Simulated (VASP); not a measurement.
# ZnS (Sphalerite) with optB86b-vdW: from relaxation to properties, part 2 of 2

Aim: relax ZnS (Sphalerite) with optB86b-vdW, compute its properties on that cell and hold them against experiment. The start is a cell from a database of measured crystal structures.

VASP 6.6.1, plane waves and PAW; the level of theory is named at each step.

So far, gap on the k-mesh (eV): step 2 (relaxing cell and atoms (optB86b-vdW)) 2.05; step 3 (single point with fields (optB86b-vdW)) 2.05; step 5 (total and projected DOS (optB86b-vdW)) 2.06; step 6 (independent-particle dielectric function (optB86b-vdW)) 2.06; step 7 (a semilocal run for the hybrid's start, PBEsol) 1.98.

### Step 8. Band structure (HSE06)

This step: HSE06; plane waves and PAW (Zn, S) (VASP 6.6.1).

HSE06 mixes in a quarter of exact exchange at short range, at far higher cost; in semiconductors this cures much of the gap error, while metals seldom gain.

Contents of INCAR:

```
SYSTEM = ZnS
PREC = Accurate
ENCUT = 400
EDIFF = 1E-06
NELM = 100
ISMEAR = 0
SIGMA = 0.05
LREAL = .FALSE.
ALGO = Normal
LHFCALC = .TRUE.
AEXX = 0.25
GGA = PE
HFSCREEN = 0.2
LASPH = .TRUE.
NBANDS = 15
PRECFOCK = Fast
LORBIT = 11
LWAVE = .FALSE.
LCHARG = .FALSE.
KPAR = 2
```

Contents of POSCAR:

```
ZnS
1.0
    0.0000000000      2.7002998892      2.7002998892
    2.7002998892      0.0000000000      2.7002998892
    2.7002998892      2.7002998892      0.0000000000
Zn S
1 1
Direct
    0.0000000000      0.0000000000      0.0000000000
    0.2500000000      0.2500000000      0.2500000000
```

Contents of KPOINTS:

```
Automatic mesh
0
Gamma
5 5 5
0 0 0
```

Contents of KPOINTS_OPT:

```
Line mode
6
Line-mode
Reciprocal
  0.00000000   0.00000000   0.00000000 GAMMA
  0.50000000   0.00000000   0.50000000 X

  0.50000000   0.00000000   0.50000000 X
  0.50000000   0.25000000   0.75000000 W

  0.50000000   0.25000000   0.75000000 W
  0.37500000   0.37500000   0.75000000 K

  0.37500000   0.37500000   0.75000000 K
  0.00000000   0.00000000   0.00000000 GAMMA

  0.00000000   0.00000000   0.00000000 GAMMA
  0.50000000   0.50000000   0.50000000 L

  0.50000000   0.50000000   0.50000000 L
  0.62500000   0.25000000   0.62500000 U

  0.62500000   0.25000000   0.62500000 U
  0.50000000   0.25000000   0.75000000 W

  0.50000000   0.25000000   0.75000000 W
  0.50000000   0.50000000   0.50000000 L

  0.50000000   0.50000000   0.50000000 L
  0.37500000   0.37500000   0.75000000 K

  0.62500000   0.25000000   0.62500000 U
  0.50000000   0.00000000   0.50000000 X
```

PAW data sets: Zn and S (PBE family, release 64).

The run starts from files that an earlier step left in the folder.

The run is started by

```bash
> mpirun -np 2 vasp_std
```

It took 7.1 min on 2 MPI ranks of AMD EPYC 9R45, shared host; peak memory 0.47 GiB.

The k-mesh is coarse for exact exchange; levels may shift by about 0.1 eV on a finer one.

This step gave:

| Quantity | Value |
| --- | --- |
| SCF cycles | 9 |
| free energy (TOTEN) | -8.382 eV |
| Fermi energy | 1.64 eV |
| least gap on mesh and path | 3.357 eV |
| least direct gap on mesh and path | 3.357 eV |

Electronic bands along the path, in eV, zero at the valence-band top; v1 is the highest filled band, c1 the lowest empty one:

```
          point     v4     v3     v2     v1    c1    c2     c3     c4
              Γ  -7.41   0.00   0.00   0.00  3.36  7.70   7.70   7.70
0.40 of the way  -7.39  -2.09  -0.95  -0.95  5.46  6.21   9.27   9.27
              X  -7.13  -5.00  -2.36  -2.36  4.39  5.28  12.59  13.74
0.40 of the way  -7.07  -4.95  -2.58  -2.55  5.00  5.85  11.59  12.04
              W  -6.97  -4.84  -2.99  -2.87  6.80  7.57   9.26   9.44
0.60 of the way  -7.00  -4.89  -3.28  -2.19  5.72  7.34  10.13  10.63
              K  -7.01  -4.91  -3.35  -1.92  5.24  7.31  10.79  11.31
0.40 of the way  -7.35  -3.97  -2.35  -0.77  6.16  8.00   8.20   9.05
              Γ  -7.41   0.00   0.00   0.00  3.36  7.70   7.70   7.70
0.40 of the way  -7.41  -2.29  -0.35  -0.35  4.65  7.84   8.24   8.24
              L  -7.17  -5.62  -0.92  -0.92  4.57  8.20   8.20  10.24
0.40 of the way  -7.13  -5.40  -1.89  -1.19  5.50  7.50   8.91  10.26
              U  -7.01  -4.91  -3.35  -1.92  5.24  7.31  10.79  11.31
0.40 of the way  -7.00  -4.89  -3.28  -2.19  5.72  7.34  10.13  10.63
              W  -6.97  -4.84  -2.99  -2.87  6.80  7.57   9.26   9.44
0.40 of the way  -7.06  -5.05  -2.84  -1.81  6.52  7.08   9.15  10.76
              L  -7.17  -5.62  -0.92  -0.92  4.57  8.20   8.20  10.24
0.40 of the way  -7.13  -5.40  -1.89  -1.19  5.50  7.50   8.91  10.26
              K  -7.01  -4.91  -3.35  -1.92  5.24  7.31  10.79  11.31
      jump to U  -7.01  -4.91  -3.35  -1.92  5.24  7.31  10.79  11.31
0.40 of the way  -7.07  -4.95  -2.90  -2.19  4.84  6.08  11.64  12.41
              X  -7.13  -5.00  -2.36  -2.36  4.39  5.28  12.59  13.74
```

Of the projections kept (Zn, S), the largest for each band there; the rest of the weight can lie on other orbitals:

```
point       v4       v3      v2      v1       c1       c2       c3       c4
    Γ  Zn 1.00   S 0.78  S 0.78  S 0.78  Zn 0.50  Zn 0.98  Zn 0.98  Zn 0.98
    X  Zn 0.96  Zn 0.59  S 0.74  S 0.74  Zn 0.78  Zn 0.83   S 0.77  Zn 0.59
    W  Zn 0.96  Zn 0.51  S 0.66  S 0.73   S 0.59  Zn 0.56  Zn 0.76  Zn 0.75
    K  Zn 0.96  Zn 0.52  S 0.68  S 0.74  Zn 0.79  Zn 0.52   S 0.61  Zn 0.64
    Γ  Zn 1.00   S 0.78  S 0.78  S 0.78  Zn 0.50  Zn 0.98  Zn 0.98  Zn 0.98
    L  Zn 0.98   S 0.57  S 0.75  S 0.75  Zn 0.71  Zn 0.92  Zn 0.92   S 0.78
```

The gap moves by +1.30 eV against optB86b-vdW, which ran on another mesh.

### Step 9. Band structure (TB-mBJ)

This step: TB-mBJ; plane waves and PAW (Zn, S) (VASP 6.6.1).

Levels along the symmetry lines show where the bands peak and cross; KPOINTS_OPT computes them in the converged potential. TB-mBJ is a local potential fitted to gaps: it costs far less than a hybrid but gives no energy.

Contents of INCAR:

```
SYSTEM = ZnS
PREC = Accurate
ENCUT = 400
EDIFF = 1E-06
NELM = 150
ISMEAR = 0
SIGMA = 0.05
LREAL = .FALSE.
ALGO = Normal
METAGGA = MBJ
LASPH = .TRUE.
NBANDS = 21
LORBIT = 11
LWAVE = .FALSE.
LCHARG = .FALSE.
KPAR = 2
```

POSCAR is that of step 8.

Contents of KPOINTS:

```
Automatic mesh
0
Gamma
7 7 7
0 0 0
```

KPOINTS_OPT, as its differences from that of step 8:

```diff
@@ -1,3 +1,3 @@
 Line mode
-6
+16
 Line-mode
```

The run is started by

```bash
> mpirun -np 2 vasp_std
```

Elapsed: 45 s, on 2 MPI ranks; peak memory 0.29 GiB; 89 s of CPU time.

This functional is a potential without an energy, so its energies, forces and stress mean nothing and are not read.

This step gave:

- SCF cycles: 45
- bands: 21
- irreducible k-points: 20
- Fermi energy: 2.619 eV
- least gap on mesh and path: 3.704 eV
- least direct gap on mesh and path: 3.704 eV

Electronic bands along the path, in eV, zero at the valence-band top; v1 is the highest filled band, c1 the lowest empty one:

```
          point     v4     v3     v2     v1    c1    c2     c3     c4
              Γ  -5.24   0.00   0.00   0.00  3.70  7.57   7.57   7.57
0.47 of the way  -5.21  -1.97  -0.99  -0.99  5.69  5.94   9.42   9.43
              X  -5.07  -4.00  -2.02  -2.02  4.56  5.29  12.21  13.49
0.47 of the way  -5.01  -4.02  -2.21  -2.21  5.25  5.95  10.90  11.26
              W  -4.92  -4.04  -2.43  -2.43  6.62  7.27   9.09   9.14
0.53 of the way  -4.95  -4.06  -2.69  -1.91  5.84  7.10   9.63  10.14
              K  -4.97  -4.08  -2.77  -1.63  5.31  7.06  10.35  10.83
0.47 of the way  -5.22  -2.85  -1.62  -0.51  5.96  7.63   8.04   8.57
              Γ  -5.24   0.00   0.00   0.00  3.70  7.57   7.57   7.57
0.47 of the way  -5.24  -2.21  -0.37  -0.37  4.90  7.90   8.12   8.12
              L  -5.09  -4.78  -0.78  -0.78  4.73  7.95   7.95  10.13
0.47 of the way  -5.06  -4.49  -1.75  -1.08  5.66  7.30   8.82   9.83
              U  -4.97  -4.08  -2.77  -1.63  5.31  7.06  10.35  10.83
0.47 of the way  -4.95  -4.06  -2.69  -1.91  5.84  7.10   9.63  10.14
              W  -4.92  -4.04  -2.43  -2.43  6.62  7.27   9.09   9.14
0.53 of the way  -5.05  -4.41  -1.93  -1.23  6.01  7.04   8.92   9.92
              L  -5.09  -4.78  -0.78  -0.78  4.73  7.95   7.95  10.13
0.47 of the way  -5.06  -4.49  -1.75  -1.08  5.66  7.30   8.82   9.83
              K  -4.97  -4.08  -2.77  -1.63  5.31  7.06  10.35  10.83
      jump to U  -4.97  -4.08  -2.77  -1.63  5.31  7.06  10.35  10.83
0.47 of the way  -5.02  -4.02  -2.37  -1.90  4.89  5.84  11.37  12.12
              X  -5.07  -4.00  -2.02  -2.02  4.56  5.29  12.21  13.49
```

Of the projections kept (Zn, S), the largest for each band there; the rest of the weight can lie on other orbitals:

```
point       v4       v3      v2      v1       c1       c2       c3       c4
    Γ  Zn 1.00   S 0.73  S 0.73  S 0.73  Zn 0.50  Zn 0.98  Zn 0.98  Zn 0.98
    X  Zn 0.97  Zn 0.67  S 0.72  S 0.72  Zn 0.79  Zn 0.84   S 0.74  Zn 0.61
    W  Zn 0.97  Zn 0.51  S 0.72  S 0.58   S 0.54  Zn 0.59  Zn 0.76  Zn 0.75
    K  Zn 0.97  Zn 0.52  S 0.61  S 0.71  Zn 0.80  Zn 0.55   S 0.58  Zn 0.65
    Γ  Zn 1.00   S 0.73  S 0.73  S 0.73  Zn 0.50  Zn 0.98  Zn 0.98  Zn 0.98
    L  Zn 0.98   S 0.63  S 0.72  S 0.72  Zn 0.71  Zn 0.93  Zn 0.93   S 0.77
```

The gap moves by +1.65 eV against optB86b-vdW.

### Step 10. Summary of results

```json
{"relaxed volume": "19.69 Å³/atom", "relaxed conventional cell a, b, c": "5.401, 5.401, 5.401 Å", "space group after relaxing, within 0.02 Å": "F-43m (No. 216)", "band gap": "2.05 eV, direct", "gap among the points of the DOS mesh alone, an upper bound": "2.06 eV", "strongest peak of ε2, mean over directions": "5.87 eV", "ε1 at zero frequency, no local fields, mean": "6.36", "band gap (HSE06)": "3.36 eV, direct", "band gap (TB-mBJ)": "3.70 eV, direct"}
```

In words: With optB86b-vdW, ZnS (Sphalerite) relaxes to 19.69 Å³/atom in space group F-43m (held by the symmetry of the run) and has a direct gap of 2.05 eV (3.36 eV with HSE06). Against the listed cell the volume lies -0.5 %. Bands along the symmetry lines (optB86b-vdW): On this path the gap is direct, 2.05 eV, with the valence top at Γ and the conduction bottom at Γ. Band structure (HSE06): On this path the gap is direct, 3.36 eV, with the valence top at Γ and the conduction bottom at Γ. Band structure (TB-mBJ): On this path the gap is direct, 3.70 eV, with the valence top at Γ and the conduction bottom at Γ. The other levels ran on the cell relaxed with optB86b-vdW, and without spin-orbit coupling unless named. Semilocal functionals usually underestimate gaps. No search among competing phases was made, and a listed structure need not be the one stable at ambient conditions. All values are for a static lattice at zero temperature.

Computed beside measured:

| quantity | measured | optB86b-vdW | HSE06 | TB-mBJ |
| --- | --- | --- | --- | --- |
| lattice constant a (Å) | 5.411 | 5.401 (-0.2 %) | - | - |
| band gap (direct gap) (eV) | 3.85 | 2.05 (-1.80 eV) | 3.36 (-0.49 eV) | 3.70 (-0.15 eV) |

Cost of the run behind each band gap, in core time: optB86b-vdW 78 s, HSE06 14 min, TB-mBJ 90 s.

Measured values from pmc:11595366 (2024) and arxiv:0911.5022 (2009).

**Verdict.** The lattice constant a is off by -0.2 %: good agreement. For the band gap, of the levels listed nearest comes TB-mBJ (-0.15 eV, good agreement) and farthest optB86b-vdW (-1.80 eV, a clear miss). Zero-point and thermal motion shift the measured gap. The grades are ours: good and fair within 0.7 and 1.5 % for the lattice constant a. For lattice constants the calculation has a static lattice, without zero-point motion or thermal expansion.

[Lines on the potential files, build, host, timing and source positions are cut from VASP's logs without a mark.]

[Logs are printed without paths, hosts, clocks, repeated set-up lines and the standing remarks that a program may print on its own settings, such as how far it seeks lower states.]

[Hosts, paths, dates, database ids (printed as entryN), source tags and the programs' standing remarks are cut or masked in the printed files.]
